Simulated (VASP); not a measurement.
# GaP in VASP: notebook, part 3 of 3

VASP 6.6.1.

**5. Work function, PBEsol**

This run uses another cell than the first one, of 46.59 Å³/atom, 1.203 times its volume.

Input file INCAR:

```
ALGO = Normal
DIPOL = 0.5 0.5 0.500
EDIFF = 1E-7
ENCUT = 520
GGA = PS
IDIPOL = 3
ISIF = 2
ISMEAR = 0
KPAR = 8
LASPH = T
LCHARG = T
LDIPOL = T
LREAL = F
LVACPOTAV = T
LVHAR = T
LWAVE = F
NELM = 100
PREC = Accurate
SIGMA = 0.05
```

Input file KPOINTS:

```
k-points
0
Gamma
  4 6 1
```

Input file POSCAR:

```
GaP
1.0
    5.4505000000      0.0000000000      0.0000000000
    0.0000000000      3.8540855110      0.0000000000
    0.0000000000      0.0000000000     35.4892992855
Ga P
8 8
Direct
    0.5000000000      0.5000000000      0.3099525835
    0.0000000000      1.0000000000      0.3642518454
    0.5000000000      0.5000000000      0.4185511072
    0.0000000000      1.0000000000      0.4728503691
    0.5000000000      0.5000000000      0.5271496309
    0.0000000000      0.0000000000      0.5814488928
    0.5000000000      0.5000000000      0.6357481546
    0.0000000000      1.0000000000      0.6900474165
    0.7500000000      0.0000000000      0.3099525835
    0.2500000000      0.5000000000      0.3642518454
    0.7500000000      0.0000000000      0.4185511072
    0.2500000000      0.5000000000      0.4728503691
    0.7500000000      1.0000000000      0.5271496309
    0.2500000000      0.5000000000      0.5814488928
    0.7500000000      0.0000000000      0.6357481546
    0.2500000000      0.5000000000      0.6900474165
```

Potentials or basis: VASP PAW PBE potentials, release 64 (Ga_d, P).

Launch:

```
cat potpaw_PBE.64/Ga_d/POTCAR potpaw_PBE.64/P/POTCAR > POTCAR
mpirun -np 8 vasp_std > vasp.out
```

OUTCAR:

```text
EDIFF = 1E-7
   ENCUT = 520
   GGA = PS
   ISIF = 2
   ISMEAR = 0
   LASPH = T
   LREAL = F
   NELM = 100
   PREC = Accurate

 ion  position               nearest neighbor table
   1  0.500  0.500  0.310-   9 2.36   9 2.36  10 2.36
   2  0.000  0.000  0.364-  11 2.36  10 2.36  10 2.36   9 2.36
   3  0.500  0.500  0.419-  10 2.36  11 2.36  11 2.36  12 2.36
   4  0.000  0.000  0.473-  13 2.36  12 2.36  12 2.36  11 2.36
   5  0.500  0.500  0.527-  12 2.36  13 2.36  13 2.36  14 2.36
   6  0.000  0.000  0.581-  15 2.36  14 2.36  14 2.36  13 2.36
   7  0.500  0.500  0.636-  14 2.36  15 2.36  15 2.36  16 2.36
   8  0.000  0.000  0.690-  16 2.36  16 2.36  15 2.36
   9  0.750  0.000  0.310-   1 2.36   1 2.36   2 2.36
  10  0.250  0.500  0.364-   3 2.36   2 2.36   2 2.36   1 2.36
  11  0.750  0.000  0.419-   2 2.36   3 2.36   3 2.36   4 2.36
  12  0.250  0.500  0.473-   5 2.36   4 2.36   4 2.36   3 2.36
  13  0.750  0.000  0.527-   4 2.36   5 2.36   5 2.36   6 2.36
  14  0.250  0.500  0.581-   7 2.36   6 2.36   6 2.36   5 2.36
  15  0.750  0.000  0.636-   6 2.36   7 2.36   7 2.36   8 2.36
  16  0.250  0.500  0.690-   8 2.36   8 2.36   7 2.36

  LATTYP: Found a simple orthorhombic cell.
 ALAT       =     3.8540855110
 B/A-ratio  =     1.4142135623
 C/A-ratio  =     9.2082283032

  Lattice vectors:

 A1 = (   0.0000000000,  -3.8540855110,   0.0000000000)
 A2 = (   5.4505000000,   0.0000000000,   0.0000000000)
 A3 = (   0.0000000000,   0.0000000000,  35.4892992855)

Analysis of symmetry for initial positions (statically):
=====================================================================
 Subroutine PRICEL returns:
 Original cell was already a primitive cell.

 Routine SETGRP: Setting up the symmetry group for a
 simple orthorhombic supercell.

 Subroutine GETGRP returns: Found  4 space group operations
 (whereof  2 operations were pure point group operations)
 out of a pool of  8 trial point group operations.

The static configuration has the point symmetry C_1h.
 The point group associated with its full space group is C_2v.

[... 162 lines left out ...]
  volume of cell :      745.51
 maximum number of plane-waves:     20142
 NGX is ok and might be reduce to    42
   NGX = 21   NGY = 15   NGZ =131

 dipolmoment           0.000000      0.000000     -0.000000 electrons x Angstroem

 number of electron     143.9999986 magnetization

 dipolmoment           0.000000      0.000000      0.000000 electrons x Angstroem

 Free energy of the ion-electron system (eV)
  ---------------------------------------------------
  ext. energy  EPLUGINS =         0.00000000
  ---------------------------------------------------
  free energy    TOTEN  =       -75.62603124 eV

  energy without entropy =      -75.62603124  energy(sigma->0) =      -75.62603124

 E-fermi :  -0.6316     XC(G=0):  -4.8026

 val. band max:       -0.8642727679   @ k =   0.0000   0.0000   0.0000
 cond. band min:      -0.2074854683   @ k =   0.5000   0.5000   0.0000
 fundamental gap:      0.6567872995
 Fermi energy:        -0.6316112325

 k-point     1 :       0.0000    0.0000    0.0000
  band No.  band energies     occupation
      1     -15.5850      2.00000
      2     -15.5847      2.00000
      3     -15.5772      2.00000
      4     -15.5771      2.00000
      5     -15.5502      2.00000
      6     -15.5305      2.00000
[... 1033 lines left out ...]
     83       3.6105      0.00000
     84       3.6105      0.00000
 [bands above 84 left out]

------------------------ aborting loop because EDIFF is reached ----------------------------------------

 vacuum level on the upper side and lower side of the slab       (xc-potential included)        -0.160        -0.160

  FORCE on cell =-STRESS in cart. coord.  units (eV):
  Direction    XX          YY          ZZ          XY          YZ          ZX
  --------------------------------------------------------------------------------------
  -------------------------------------------------------------------------------------
  Total       -4.1230067     -3.8158316     -0.8646460      0.0000000      0.0000000      0.0000000
  in kB       -8.8607301     -8.2005819     -1.8582058      0.0000000      0.0000000      0.0000000
  external PRESSURE =      -6.3065059 kB  Pullay stress =       0.0000000 kB

 VOLUME and BASIS-vectors are now :
 -----------------------------------------------------------------------------
  energy-cutoff  :      520.00
  volume of cell :      745.51
      direct lattice vectors                 reciprocal lattice vectors
     5.450500000  0.000000000  0.000000000     0.183469406  0.000000000  0.000000000
     0.000000000  3.854085511  0.000000000     0.000000000  0.259464923  0.000000000
     0.000000000  0.000000000 35.489299286     0.000000000  0.000000000  0.028177508

 POSITION                                       TOTAL-FORCE (eV/Angst)
 -----------------------------------------------------------------------------------
      2.72525      1.92704     11.00000         1.299853      0.000000      1.493840
      0.00000      0.00000     12.92704        -0.314611      0.000000      0.187362
      2.72525      1.92704     14.85409         0.274170      0.000000      0.123303
      0.00000      0.00000     16.78113        -0.029386      0.000000     -0.012130
      2.72525      1.92704     18.70817        -0.029386      0.000000      0.012130
      0.00000      0.00000     20.63521         0.274170      0.000000     -0.123303
[... 8 lines left out ...]
      4.08788      0.00000     22.56226        -0.689018      0.000000      0.522644
      1.36262      1.92704     24.48930        -0.423848      0.000000      1.282948
 -----------------------------------------------------------------------------------
    total drift:                               -0.000675      0.000000      0.000000

  FREE ENERGIE OF THE ION-ELECTRON SYSTEM (eV)
  ---------------------------------------------------
  free  energy   TOTEN  =       -75.6260312380 eV

  energy  without entropy=      -75.6260312380  energy(sigma->0) =      -75.62603124

 vacuum level on the upper side and lower side of the slab         4.138         4.138
```

OSZICAR:

```text
N       E                     dE             d eps       ncg     rms          rms(c)
DAV:   1     0.133807712696E+04    0.13381E+04   -0.62425E+04  2152   0.182E+03
DAV:   2     0.153787944274E+03   -0.11843E+04   -0.11450E+04  2392   0.461E+02
DAV:   3    -0.571469224319E+02   -0.21093E+03   -0.20100E+03  2464   0.178E+02
[... 20 lines left out ...]
DAV:  24    -0.756260275567E+02   -0.85389E-05   -0.18681E-07  1546   0.285E-03    0.364E-04
DAV:  25    -0.756260299630E+02   -0.24063E-05   -0.55448E-08  1562   0.162E-03    0.104E-04
DAV:  26    -0.756260308548E+02   -0.89177E-06   -0.16081E-08  1358   0.716E-04    0.113E-04
DAV:  27    -0.756260312028E+02   -0.34800E-06   -0.11811E-08  1374   0.455E-04    0.383E-05
DAV:  28    -0.756260312380E+02   -0.35223E-07   -0.32255E-09  1238   0.347E-04
   1 F= -.75626031E+02 E0= -.75626031E+02  d E =-.806281E-12
```

Wall time 8.1 min (8 MPI ranks of Intel Xeon Platinum 8488C (Sapphire Rapids), shared host); peak memory 1 GiB.

What came out:

- Free energy: -75.6260 eV
- Largest force: 1.980 eV/Å
- Band gap on the k mesh: 0.66 eV, indirect (least direct gap 0.77 eV)
- Ionisation potential of the upper face: 5.00 eV

Forces in eV/Å, atoms in the order of the input:
```
Ga   1.300  0.000  1.494
Ga  -0.315  0.000  0.187
Ga   0.274  0.000  0.123
Ga  -0.029  0.000 -0.012
Ga  -0.029  0.000  0.012
Ga   0.274  0.000 -0.123
Ga  -0.315  0.000 -0.187
Ga   1.300  0.000 -1.494
P   -0.424  0.000 -1.283
P   -0.689  0.000 -0.523
P   -0.043  0.000  0.124
P   -0.074  0.000 -0.096
P   -0.074  0.000  0.096
P   -0.043  0.000 -0.124
P   -0.689  0.000  0.523
P   -0.424  0.000  1.283
```

Caveat: the PAW data sets were made with another functional, which shifts forces and pressure a little.

**6. Summary**

```csv
cell,vacuum (Å),gap on the mesh (eV),largest force (eV/Å)
"Pmn2_1, 38.72 Å³/atom",-,0.66,1.98
"Pmn2_1, 24.27 Å³/atom",5,0.63,1.94
"Pmn2_1, 30.84 Å³/atom",10,0.66,1.98
"Pmn2_1, 46.59 Å³/atom",22,0.66,1.98
```

Alike in all rows: task work function; level PBEsol; potentials or basis VASP PAW PBE potentials, release 64 (Ga_d, P); no spin polarisation; k mesh 4 × 6 × 1; cutoff (eV) 520; smearing gaussian 0.05 eV.

Without relaxation the gap runs from 0.63 eV (PBEsol) to 0.66 eV (PBEsol).

Caveats: the PAW data sets were made with another functional, which shifts forces and pressure a little.

Total energies depend on the potentials used, so only differences within one code and one set of settings carry meaning.

A closer look at the VASP input:

There is a warning in the output of one of the VASP runs behind these results (GaP, PBEsol, 4×6×1 mesh; its input isn't in this part, but step 6 uses its results):

```
The minimum charge density times volume of the cell along the axis
of the dipole correction is larger 1E-1, which could mean that your
workfunction is not accurate as there is no field free region in
your cell. Please consider either increasing the size of your cell
along the dipole correction (vacuum dimension) or perhaps
increasing the precision of your calculation.
```

The vacuum is too thin. The density hasn't died away where the dipole correction puts its step in the potential, so the correction isn't reliable.

The run was repeated with 8 Å more vacuum around the slab, and nothing else changed.

The warning no longer appears.

|  | first run | second run |
| --- | --- | --- |
| gap on the k mesh (eV) | 0.63 | 0.66 |
| energy per atom, σ → 0 (eV) | -4.7289 | -4.7266 |
| largest force on an atom, counting any that are held fixed (eV/Å) | 1.937 | 1.980 |

With the change the largest force rises by 0.043 eV/Å and the energy per atom rises by 0.0023 eV. As far as this setting goes, the second run's values are the better ones. The other settings are as before, and weren't tested. A separate warning, that VASP found no points to average the vacuum level over, does appear in that run's output, so the level should be checked against the potential. The second run is a new one, and none of those above.

Both runs used VASP 6.6.1, the later one in a build with local bug fixes that don't change this comparison. The second took 25 min on one core of an Intel Xeon Platinum 8375C, on a shared host.
